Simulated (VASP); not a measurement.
A run of VASP 6.6.1 is set up as follows.

POSCAR

```
BiB
1.0
    0.0000000000      2.7448744688      2.7448744688
    2.7448744688      0.0000000000      2.7448744688
    2.7448744688      2.7448744688      0.0000000000
B Bi
1 1
Direct
    0.0000000000      0.0000000000      0.0000000000
    0.2500000000      0.2500000000      0.2500000000
```

The input INCAR.step1:

```
SYSTEM = BiB
PREC = Accurate ; ENCUT = 500
EDIFF = 1E-5 ; ISMEAR = 0
SIGMA = 0.02 ; LREAL = .False.
LASPH = .True. ; NELM = 100
ALGO = Normal ; ISIF = 2
LWAVE = .True. ; LCHARG = .False.
GGA = PE
```

Contents of INCAR.step2:

```
SYSTEM = BiB
PREC = Accurate ; ENCUT = 500
EDIFF = 1E-8 ; ISMEAR = 0
SIGMA = 0.01 ; LREAL = .False.
LASPH = .True. ; NELM = 100
ALGO = Normal ; LWAVE = .True.
LCHARG = .False. ; GGA = PE
LHFCALC = .True. ; HFSCREEN = 0.2
PRECFOCK = Fast ; ISTART = 1
```

File INCAR.step3:

```
SYSTEM = BiB
PREC = Accurate ; ENCUT = 500
EDIFF = 1E-8 ; ISMEAR = 0
SIGMA = 0.01 ; LREAL = .False.
LASPH = .True. ; NELM = 1
ALGO = Exact ; LWAVE = .True.
LCHARG = .False. ; GGA = PE
LHFCALC = .True. ; HFSCREEN = 0.2
PRECFOCK = Fast ; ISTART = 1
NBANDS = 40 ; LOPTICS = .True.
```

The input INCAR.step4:

```
SYSTEM = BiB
PREC = Accurate ; ENCUT = 500
EDIFF = 1E-8 ; ISMEAR = 0
SIGMA = 0.01 ; LREAL = .False.
LASPH = .True. ; ALGO = EVGW0
LWAVE = .False. ; LCHARG = .False.
GGA = PE ; LHFCALC = .True.
HFSCREEN = 0.2 ; PRECFOCK = Fast
ISTART = 1 ; NELMGW = 1
NBANDS = 40 ; ENCUTGW = 100.0
NOMEGA = 48 ; NBANDSGW = 18
```

File KPOINTS:

```
regular mesh
0
Gamma
  4 4 4
  0 0 0
```

Potentials or basis: VASP PAW PBE potentials, release 64 (B_GW, Bi_d_GW).

The run is started by

```bash
$ cat potpaw_PBE.64/B_GW/POTCAR potpaw_PBE.64/Bi_d_GW/POTCAR > POTCAR
$ cp INCAR.step1 INCAR
$ mpirun -np 1 vasp_std > vasp.out
$ cp INCAR.step2 INCAR
$ mpirun -np 1 vasp_std > vasp.out
$ cp INCAR.step3 INCAR
$ mpirun -np 1 vasp_std > vasp.out
$ cp INCAR.step4 INCAR
$ mpirun -np 1 vasp_std > vasp.out
```

Task: What does it give for the quasiparticle gap?

Result: 1.45 eV.

Task: Estimate the least direct quasiparticle gap.

Result: 1.56 eV.

Task: Predict the least direct gap of the starting levels on the mesh.

Result: 0.99 eV.

Task: Estimate the band gap of the starting levels on the mesh.

Result: 0.99 eV.

Caveat: the k points lie up to 0.50 Å⁻¹ apart; screening cutoff and mesh are small and nothing is extrapolated, so the quasiparticle values aren't converged; spin-orbit coupling is left out, which moves the levels of the heavy elements.

A closer look at the VASP input:

The output of the VASP run above holds a warning:

```
Automatic setting of frequency mesh for GW failed. Frequency mesh
properly not suitable for determining QP energies. Consider
increasing number of kpoints.
```

The frequency grid, with NOMEGA = 48 and OMEGAMAX left to VASP, is too coarse for a Kohn–Sham gap of 0.99 eV. The warning speaks of k-points, but it appears when OMEGAMAX/NOMEGA is more than about half the Kohn–Sham gap, and a denser frequency grid ends it on the same k mesh.

So the calculation was run again with these lines in the INCAR, and nothing else changed:

```
NOMEGA = 96
OMEGAMAX = 30
```

The warning no longer appears. A third run, with NOMEGA = 192, tests whether that is enough.

|  | first run | second run | third run |
| --- | --- | --- | --- |
| quasiparticle gap (eV) | 1.45 | 0.95 | 0.93 |
| least direct quasiparticle gap (eV) | 1.56 | 1.05 | 1.04 |

The coarse grid made the gap 0.50 eV wider than the second run's. Refining further moves it by only 0.02 eV, so about 0.93 eV is the value to keep from these settings. The k mesh, the bands and the response cutoff are unchanged, so this says nothing about their convergence.

All runs used VASP 6.6.1, the later ones in a build with local bug fixes that don't change this comparison. The second took 16 min on one core of an Intel Xeon 6975P-C, on a shared host.
